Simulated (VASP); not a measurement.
Input of a VASP 6.6.1 run:

Contents of INCAR:

```
SYSTEM = MnIr
PREC = Accurate
ENCUT = 520
EDIFF = 1E-8
ISMEAR = -1
SIGMA = 0.15
LREAL = .False.
LASPH = .True.
NELM = 80
ALGO = Fast
ISIF = 2
LWAVE = .False.
LCHARG = .False.
GGA = CA
IBRION = 8
NSW = 1
```

The input KPOINTS:

```
Automatic mesh
0
Gamma
  16 16 12
  0 0 0
```

File POSCAR:

```
MnIr
1.0
    2.6003141456      0.0000000000      0.0000000000
    0.0000000000      2.6003141456      0.0000000000
    0.0000000000      0.0000000000      3.5725673488
Mn Ir
1 1
Direct
    0.5000000000      0.5000000000      0.5000000000
    0.0000000000      0.0000000000      0.0000000000
```

Potentials or basis: VASP PAW LDA potentials, release 64 (Mn_pv, Ir).

Command:

```bash
$ cat potpaw_LDA.64/Mn_pv/POTCAR potpaw_LDA.64/Ir/POTCAR > POTCAR
$ mpirun -np 1 vasp_std > vasp.out
```

(1) What does it give for the highest phonon frequency at Γ, LO-TO splitting left out?

## Answers

(1) 179 cm⁻¹.

Caveat: the cell wasn't relaxed at this level first, which shifts response properties.

Timing: the LDA phonon run behind this took 22 min on one MPI rank of virtual AMD Turin. The host was shared, so the time is rough.

Follow-up:

The output of the VASP run above holds a warning:

```
Your highest band is occupied at some k-points! Unless you are
performing a calculation for an insulator or semiconductor, without
unoccupied bands, you have included TOO FEW BANDS!! Please increase
the parameter NBANDS in file INCAR to ensure that the highest band
is unoccupied at all k-points. It is always recommended to include
a few unoccupied bands to accelerate the convergence of
molecular-dynamics runs (even for insulators or semiconductors),
since the presence of unoccupied bands improves wavefunction
prediction and helps to suppress 'band-crossings'.
```

With 15 bands the highest one wasn't always empty. A run without an empty band can't tell whether further states should be occupied, and if they should, its results are off.

So the calculation was run again with this line in the INCAR, all else as before:

```
NBANDS = 21
```

The warning no longer appears.

|  | first run | second run |
| --- | --- | --- |
| highest mode of the calculated cell (cm⁻¹) | 179 | 179 |

Here the values hardly move, which could only be known by checking.

Both runs used VASP 6.6.1, the later one in a build with local bug fixes. The second took 10 min on one core of an Intel Xeon Platinum 8259CL, on a shared host.
